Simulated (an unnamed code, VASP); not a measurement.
# Cross-check of InAs between VASP and the unnamed code, part 3 of 3

Aim: how closely do two programs agree when they are given the same cell, functional and k mesh? The cell is taken from a series of runs on this material, whose earlier steps may have relaxed, scaled, displaced or heated it; both programs get it as it stands.

VASP 6.6.1 and the unnamed code.

So far: Set-up; the unnamed code: zone-centre phonons, PBE, pair 1; VASP: zone-centre phonons, PBE, pair 1; Comparison.

### Step 5. VASP: zone-centre phonons, PBE, pair 2

Level of this step: PBE; plane waves and PAW (In_d, As) (VASP).

Second derivatives magnify differences that forces hide, and they need a tight electronic threshold.

File INCAR:

```
SYSTEM = InAs
PREC = Accurate
ENCUT = 500
EDIFF = 1E-08
NELM = 120
ISMEAR = 0
SIGMA = 0.01
LREAL = .FALSE.
ALGO = Normal
GGA = PE
NBANDS = 15
LORBIT = 11
LWAVE = .FALSE.
LCHARG = .FALSE.
ISIF = 2
LDIPOL = .TRUE.
IDIPOL = 3
DIPOL = 0.5 0.5 0.4
LVHAR = .TRUE.
IBRION = 8
LASPH = .TRUE.
GGA_COMPAT = .FALSE.
EFERMI = MIDGAP
NELMDL = -8
KPAR = 2
```

File POSCAR:

```
InAs
1.0
    4.3608525698      0.0000000000      0.0000000000
   -2.1804262849      3.7766091076      0.0000000000
    0.0000000000      0.0000000000     25.0000000000
In As
1 1
Direct
    0.3333333333      0.6666666667      0.4131271892
    0.6666666667      0.3333333333      0.3868728108
```

File KPOINTS:

```
Automatic mesh
0
Gamma
9 9 1
0 0 0
```

Potentials, in the order of the species: In_d and As (PBE family, release 64).

Run with:

```console
$ mpirun -np 2 vasp_std
```

Numbers of over 12 decimals in the logs are rounded to 6 here.

Output:

```text
[... set-up lines as in an earlier step ...]
 entering main loop
       N       E                     dE             d eps       ncg     rms          rms(c)
DAV:   1     0.105196231409E+03    0.10520E+03   -0.62689E+03   408   0.783E+02
DAV:   2     0.285315847128E+01   -0.10234E+03   -0.99669E+02   451   0.206E+02
DAV:   3    -0.700289073517E+01   -0.98560E+01   -0.98080E+01   446   0.737E+01
DAV:   4    -0.735508091522E+01   -0.35219E+00   -0.35156E+00   494   0.178E+01
[...]
DAV:  26    -0.691713908388E+01   -0.14317E-06   -0.14241E-09   355   0.297E-04    0.569E-05
DAV:  27    -0.691713915705E+01   -0.73168E-07   -0.57548E-10   306   0.156E-04    0.189E-05
DAV:  28    -0.691713916397E+01   -0.69215E-08    0.66125E-10   355   0.115E-04
   1 F= -.69171392E+01 E0= -.69171392E+01  d E =0.000000E+00
 Linear response reoptimize wavefunctions to high precision
DAV:   1    -0.691713917409E+01   -0.10115E-07    0.86877E-10   334   0.852E-05
DAV:   2    -0.691713917415E+01   -0.63665E-10    0.10151E-09   376   0.243E-05
[...]
RMM:  11    -0.448864466472E-01   -0.30518E-07    0.13431E-09  2447   0.215E-04    0.241E-05
RMM:  12    -0.448865718443E-01   -0.12520E-06   -0.24233E-08  2678   0.843E-05    0.148E-05
RMM:  13    -0.448865786024E-01   -0.67581E-08    0.10413E-08  2571   0.347E-05    0.157E-05
 first order change of Fermi-energy   0.15577E-03
 force on displaced ion       2 direction 1 :  -8.267   0.001   0.001
 Linear response progress:
  Degree of freedom:   4/  4
       N       E                     dE             d eps       ncg     rms          rms(c)
RMM:   1    -0.560062976835E-01   -0.56006E-01    0.30338E-02   734   0.112E+00
RMM:   2    -0.550966270993E-01    0.90967E-03   -0.13214E-03   646   0.259E-01    0.819E-02
RMM:   3    -0.545251579156E-01    0.57147E-03   -0.12498E-03   647   0.182E-01    0.285E-02
RMM:   4    -0.545371700365E-01   -0.12012E-04   -0.13789E-04   713   0.774E-02    0.192E-02
[...]
RMM:  22    -0.547761075565E-01   -0.57243E-07    0.50758E-09   683   0.965E-06    0.119E-06
RMM:  23    -0.547761734392E-01   -0.65883E-07    0.76043E-09   685   0.926E-06    0.170E-06
RMM:  24    -0.547761768797E-01   -0.34405E-08    0.62086E-09   575   0.672E-06    0.427E-07
 first order change of Fermi-energy  -0.10323E+01
 force on displaced ion       2 direction 3 :   0.000  -0.000  -2.770
 Linear response finished
```

Parts of OUTCAR (step 5):

```text
  Total        0.0163701      0.0163701     -0.0075882     -0.0000000     -0.0000000     -0.0000000
  in kB        0.0637012      0.0637012     -0.0295282     -0.0000000     -0.0000000     -0.0000000
  external PRESSURE =       0.0326247 kB  Pullay stress =       0.0000000 kB

 POSITION                                       TOTAL-FORCE (eV/Angst)
 -----------------------------------------------------------------------------------
     -0.00000      2.51774     10.32818         0.000000     -0.000000      0.002848
      2.18043      1.25887      9.67182        -0.000000      0.000000     -0.002848
 -----------------------------------------------------------------------------------
    total drift:                                0.000000     -0.000000     -0.000075

[... 2 further parts left out ...]
```

### Step 6. The unnamed code: zone-centre phonons, PBE, pair 2

The same cell, functional and mesh now go to the unnamed code, which takes its cutoff from its data sets.

The cell is taken from a series of runs on this material, whose earlier steps may have relaxed, scaled, displaced or heated it; both programs get it as it stands.

File input.yaml:

```yaml
crystal:
  lattice:
    - [4.3608525698, 0.0, 0.0]
    - [-2.1804262849, 3.7766091076, 0.0]
    - [0.0, 0.0, 25.0]
  atoms:
    - { symbol: In, position: [0.3333333333, 0.6666666667, 0.4131271892] }
    - { symbol: As, position: [0.6666666667, 0.3333333333, 0.3868728108] }
  periodic: [true, true, false]
kpoints:
  mp_grid: { grid: [9, 9, 1] }
hamiltonian:
  xc: pbe
  pseudopotentials: { kind: paw, paw: { folder: soft_1 } }
scf:
  occupations: { method: fixed }
output:
  eigenvalues: true
phonons:
  method: dfpt
```

Run with:

```console
$ dft run input.yaml --threads 8 --pin off --max-ram 16384MiB --backend cpu --events-out ev --progress --plain --runs-dir out
```

Output:

```text
[...]
Crystal: 2 atoms, lattice volume = 411.731 Å³
Basis set: ecut = 420 eV, 8105 PW (Γ), exchange–correlation on 60×60×360 points (8 copies of the dense FFT grid, shifted against one another)
Bands: 18, of which v1, the nominal top of the filled ones, is band 14 counted from 1 (13 counted from 0)
Symmetry: 6 space group operations
k-points: 25 of 81 (irreducible under 2 space group operations, time reversal used)
[...]
k-point 2: bands = [... 10 lower, -15.0228, -8.1994, -6.1607, -5.6372, -2.8160, -1.6682 (-1.6682°), -0.2320, 0.2612]
  k-point 24: bands = [... 10 lower, -14.4883, -9.4847, -6.8639, -5.5691, -2.7684, -0.6034 (-0.6034°), -0.1278, 0.8770]
  ° read free of the cell's end (the report's vacuum.weakly_bound_levels)
[...]
ASR residual: 8.628e-5 → 0.000e0 eV/Å²; symmetrization residual: 9.154e-5 eV/Å²
  ASR residual per site (eV/Å²): 2.18e-5 8.63e-5
  Γ frequencies (cm⁻¹): 0.00 0.00 0.00 120.00 222.48 222.48
[...]
[key lines of the parts left out:]
SCF converged after 12 iterations
Free energy (F): -10453.740447 eV
Fermi energy:    -5.039179 eV
```

Wall time 11 s (8 threads of Intel Xeon Platinum 8581C at 2.30GHz (Emerald Rapids), shared host); peak memory 1.4 GiB.

### Step 7. Differences

What differs besides the data sets and the points named for the pairs above, as far as they apply: the data sets hold 28 valence electrons in the unnamed code (on its PAW soft_1 files) and 18 in VASP. Total energies have different zeros and are not compared.

The two programs side by side:

| quantity | unnamed code | VASP | difference |
| --- | --- | --- | --- |
| frequency 1 of the sorted lists (cm⁻¹) | 0.0 | -17.2 | +17.2 |

That frequency is where the two lists differ most. Here are all the zone-centre modes by rising frequency (cm⁻¹; imaginary ones negative). Three are rigid translations and should lie at zero:

| program | modes |
| --- | --- |
| unnamed code | 0.0, 0.0, 0.0, 120.0, 222.5, 222.5 |
| VASP | -17.2, -0.2, -0.2, 116.9, 222.5, 222.5 |

Not compared: the zone-centre modes one by one (VASP has an acoustic mode far from zero). Where the cell holds vacuum, a pressure given here is an average over it and none of the material.

### Step 8. VASP: zone-centre phonons, PBE, pair 3

Second derivatives magnify differences that forces hide, and they need a tight electronic threshold.

INCAR is that of step 5.

File POSCAR:

```
InAs
1.0
    4.4044610955      0.0000000000      0.0000000000
   -2.2022305477      3.7766091076      0.0000000000
    0.0000000000      0.0000000000     25.0000000000
In As
1 1
Direct
    0.3327205684      0.6654411369      0.4128728497
    0.6672794316      0.3345588631      0.3871271503
```

KPOINTS is that of step 5.

Run with:

```console
$ mpirun -np 2 vasp_std
```

Output:

```text
[... set-up lines as in an earlier step ...]
 entering main loop
       N       E                     dE             d eps       ncg     rms          rms(c)
DAV:   1     0.102544472009E+03    0.10254E+03   -0.62388E+03   870   0.780E+02
DAV:   2     0.300530064963E+01   -0.99539E+02   -0.96941E+02   890   0.204E+02
DAV:   3    -0.701576172863E+01   -0.10021E+02   -0.99633E+01   921   0.724E+01
DAV:   4    -0.734730002829E+01   -0.33154E+00   -0.33104E+00   975   0.172E+01
[...]
DAV:  27    -0.691546433762E+01   -0.72473E-07   -0.43080E-10   662   0.152E-04    0.244E-05
DAV:  28    -0.691546434983E+01   -0.12207E-07    0.58271E-10   711   0.915E-05    0.251E-05
DAV:  29    -0.691546435853E+01   -0.87041E-08    0.87200E-10   732   0.628E-05
   1 F= -.69154644E+01 E0= -.69154644E+01  d E =0.000000E+00
 Linear response reoptimize wavefunctions to high precision
DAV:   1    -0.691546436453E+01   -0.59940E-08    0.98403E-10   732   0.327E-05
DAV:   2    -0.691546436457E+01   -0.46839E-10    0.10258E-09   739   0.160E-05
[...]
RMM:  10    -0.448355212665E-01   -0.12574E-05    0.13555E-08  1434   0.498E-04    0.825E-05
RMM:  11    -0.448355415213E-01   -0.20255E-07    0.91530E-08  1665   0.220E-04    0.298E-05
RMM:  12    -0.448355439820E-01   -0.24606E-08    0.88396E-09  1360   0.780E-05    0.115E-05
 first order change of Fermi-energy  -0.28833E-02
 force on displaced ion       2 direction 2 :  -0.000  -8.034   0.020
 Linear response progress:
  Degree of freedom:   6/  6
       N       E                     dE             d eps       ncg     rms          rms(c)
RMM:   1    -0.558198675258E-01   -0.55820E-01    0.30935E-02  1545   0.110E+00
RMM:   2    -0.549488006384E-01    0.87107E-03   -0.12986E-03  1352   0.254E-01    0.807E-02
RMM:   3    -0.543846395569E-01    0.56416E-03   -0.12160E-03  1353   0.179E-01    0.279E-02
RMM:   4    -0.543949327370E-01   -0.10293E-04   -0.13673E-04  1493   0.766E-02    0.187E-02
[...]
RMM:  22    -0.546301889833E-01   -0.81500E-07    0.10544E-10  1422   0.129E-05    0.120E-06
RMM:  23    -0.546302164599E-01   -0.27477E-07   -0.46696E-09  1370   0.894E-06    0.165E-06
RMM:  24    -0.546302231177E-01   -0.66577E-08    0.64834E-09  1184   0.785E-06    0.123E-06
 first order change of Fermi-energy  -0.10560E+01
 force on displaced ion       2 direction 3 :   0.000   0.028  -2.706
 Linear response finished
```

From OUTCAR (step 8):

```text
  Total       -0.3656723     -0.1346324     -0.0079661     -0.0000000      0.0000774      0.0000000
  in kB       -1.4088599     -0.5187108     -0.0306916     -0.0000000      0.0002981      0.0000000
  external PRESSURE =      -0.6527541 kB  Pullay stress =       0.0000000 kB

 POSITION                                       TOTAL-FORCE (eV/Angst)
 -----------------------------------------------------------------------------------
     -0.00000      2.51311     10.32182         0.000000      0.000053      0.003007
      2.20223      1.26350      9.67818        -0.000000     -0.000053     -0.003007
 -----------------------------------------------------------------------------------
    total drift:                                0.000000      0.000208     -0.000033

[... 1 part as in an earlier step ...]

[... 1 further part left out ...]
```

### Step 9. The unnamed code: zone-centre phonons, PBE, pair 3

The same cell, functional and mesh now go to the unnamed code, which takes its cutoff from its data sets.

The cell is taken from a series of runs on this material, whose earlier steps may have relaxed, scaled, displaced or heated it; both programs get it as it stands.

input.yaml, the sections that differ from step 6:

```yaml
crystal:
  lattice:
    - [4.4044610955, 0.0, 0.0]
    - [-2.2022305477, 3.7766091076, 0.0]
    - [0.0, 0.0, 25.0]
  atoms:
    - { symbol: In, position: [0.3327205684, 0.6654411369, 0.4128728497] }
    - { symbol: As, position: [0.6672794316, 0.3345588631, 0.3871271503] }
  periodic: [true, true, false]
# kpoints, hamiltonian, scf, output, phonons: as in step 6
```

Run with:

```console
$ dft run input.yaml --threads 8 --pin off --max-ram 16384MiB --backend cpu --events-out ev --progress --plain --runs-dir out
```

Output:

```text
[...]
Crystal: 2 atoms, lattice volume = 415.848 Å³
Basis set: ecut = 420 eV, 8193 PW (Γ), exchange–correlation on 60×60×360 points (8 copies of the dense FFT grid, shifted against one another)
Bands: 18, of which v1, the nominal top of the filled ones, is band 14 counted from 1 (13 counted from 0)
Symmetry: 2 space group operations
k-points: 25 of 81 (time reversal used)
[...]
k-point 2: bands = [... 10 lower, -15.0062, -8.2000, -6.1382, -5.7110, -2.9020, -1.6890 (-1.6889°), -0.2477, 0.2518]
  k-point 24: bands = [... 10 lower, -14.5002, -9.4990, -6.8592, -5.5621, -2.7747, -0.6513 (-0.6513°), -0.1285, 0.8622]
  ° read free of the cell's end (the report's vacuum.weakly_bound_levels)
[...]
ASR residual: 8.750e-5 → 0.000e0 eV/Å²; symmetrization residual: 1.276e-5 eV/Å²
  ASR residual per site (eV/Å²): 8.75e-5 3.97e-5
  Γ frequencies (cm⁻¹): 0.00 0.00 0.00 118.39 218.73 219.29
[...]
[key lines of the parts left out:]
SCF converged after 11 iterations
Free energy (F): -10453.738557 eV
Fermi energy:    -5.035971 eV
```

Run time: 13 s. Hardware: 8 threads of Intel Xeon Platinum 8581C at 2.30GHz (Emerald Rapids), shared host; peak memory 1.4 GiB.

### Step 10. Side by side

What differs besides the data sets and the points named for the pairs above, as far as they apply: the data sets hold 28 valence electrons in the unnamed code (on its PAW soft_1 files) and 18 in VASP. Total energies have different zeros and are not compared.

The two programs side by side:

| quantity | unnamed code | VASP | difference |
| --- | --- | --- | --- |
| frequency 1 of the sorted lists (cm⁻¹) | 0.0 | -17.4 | +17.4 |

That frequency is where the two lists differ most. Here are all the zone-centre modes by rising frequency (cm⁻¹; imaginary ones negative). Three are rigid translations and should lie at zero:

| program | modes |
| --- | --- |
| unnamed code | 0.0, 0.0, 0.0, 118.4, 218.7, 219.3 |
| VASP | -17.4, -0.3, -0.1, 115.3, 218.8, 219.3 |

Not compared: the zone-centre modes one by one (VASP has an acoustic mode far from zero). Where the cell holds vacuum, a pressure given here is an average over it and none of the material.

### Step 11. Outcome

| Item | Value |
| --- | --- |
| difference in frequency 1 of the sorted lists (zone-centre phonons, PBE, pair 1) | 17 cm⁻¹ |
| difference in frequency 1 of the sorted lists (zone-centre phonons, PBE, pair 2) | 17 cm⁻¹ |
| difference in frequency 1 of the sorted lists (zone-centre phonons, PBE, pair 3) | 17 cm⁻¹ |

In words: The difference in frequency 1 of the sorted lists is 17 cm⁻¹ (zone-centre phonons, PBE, pair 1). The data sets hold unlike numbers of valence electrons (28 in the unnamed code and 18 in VASP), so part of the differences may come from the potentials. What causes the difference of the zone-centre phonons, PBE, pair 1 pair stays open here. What causes the difference of the zone-centre phonons, PBE, pair 2 pair stays open here. What causes the difference of the zone-centre phonons, PBE, pair 3 pair stays open here. 1 further pair of this series is not shown here. Such differences can come from data sets, numerical settings and the points named under the comparisons, not from the functional's error against experiment.

### Going back: the dipole correction in a response run

Step 3, named below, is in an earlier part.

The input of VASP's phonon run in step 8 combines linear response (IBRION = 8) with the dipole correction (LDIPOL). VASP doesn't warn of that, but in this version the combination can spoil the modes that move atoms along the normal. The modes show it: a free slab can be moved in any direction at no cost, so three of them must be zero, yet only two lie within 10 cm⁻¹ of zero.

The rerun leaves the dipole correction out. Changes to INCAR:

```diff
-LDIPOL = .TRUE.
-IDIPOL = 3
-DIPOL = 0.5 0.5 0.4
-LVHAR = .TRUE.
-KPAR = 2
+KPAR = 8
```

KPAR shares the k points among the ranks. Before and after:

| run | LDIPOL |
| --- | --- |
| first run | on |
| rerun | off |
| finite displacements | on |

The modes in cm⁻¹, with imaginary ones negative and each column sorted, so that a row need not be the same vibration throughout:

| no. | first run | rerun | finite displacements | unnamed code, unchanged |
| --- | --- | --- | --- | --- |
| 1 | -17.4 | -0.2 | -0.2 | 0.0 |
| 2 | -0.3 | -0.1 | 0.0 | 0.0 |
| 3 | -0.1 | 0.0 | 0.0 | 0.0 |
| 4 | 115.3 | 118.0 | 118.0 | 118.4 |
| 5 | 218.8 | 218.8 | 219.0 | 218.7 |
| 6 | 219.3 | 219.2 | 219.4 | 219.3 |

Finite displacements (IBRION = 6) are an independent check, and do work with the dipole correction. Row by row, the rerun and that check differ by at most 0.2 cm⁻¹. The first run was on 2 MPI ranks of Intel Xeon 6975P-C (Granite Rapids), shared host. The new runs used another build of VASP 6.6.1, on 8 MPI ranks of AMD EPYC (Zen 4) in a virtual machine, shared host.

Other runs of this study shared this setting, and were rerun too (modes are numbered from the lowest):

| run | quantity | first | rerun |
| --- | --- | --- | --- |
| PBE phonon run, first cell vector 4.361 Å (step 3) | mode 1 (cm⁻¹) | -16.8 | -0.2 |
|  | mode 4 (cm⁻¹) | 118.7 | 121.5 |
| PBE phonon run, first cell vector 4.361 Å (step 5) | mode 1 (cm⁻¹) | -17.2 | -0.2 |
|  | mode 4 (cm⁻¹) | 116.9 | 119.6 |

Row by row, the first run and the rerun differ most at no. 1 (-17.4 against -0.2 cm⁻¹). Row by row, the rerun and the unnamed code differ by at most 0.4 cm⁻¹. These values supersede the first ones. Other numbers and conclusions above still rest on the first settings, and may be off too.

[Lines on the potential files, build, host, timing and source positions are cut from VASP's logs without a mark.]

[Logs are printed without paths, hosts, clocks, repeated set-up lines and the standing remarks that a program may print on its own settings, such as how far it seeks lower states.]

[Hosts, paths, dates, database ids (printed as entryN), source tags and the programs' standing remarks are cut or masked in the printed files.]

[VASP runs that did not converge can be left out without a line of their own.]
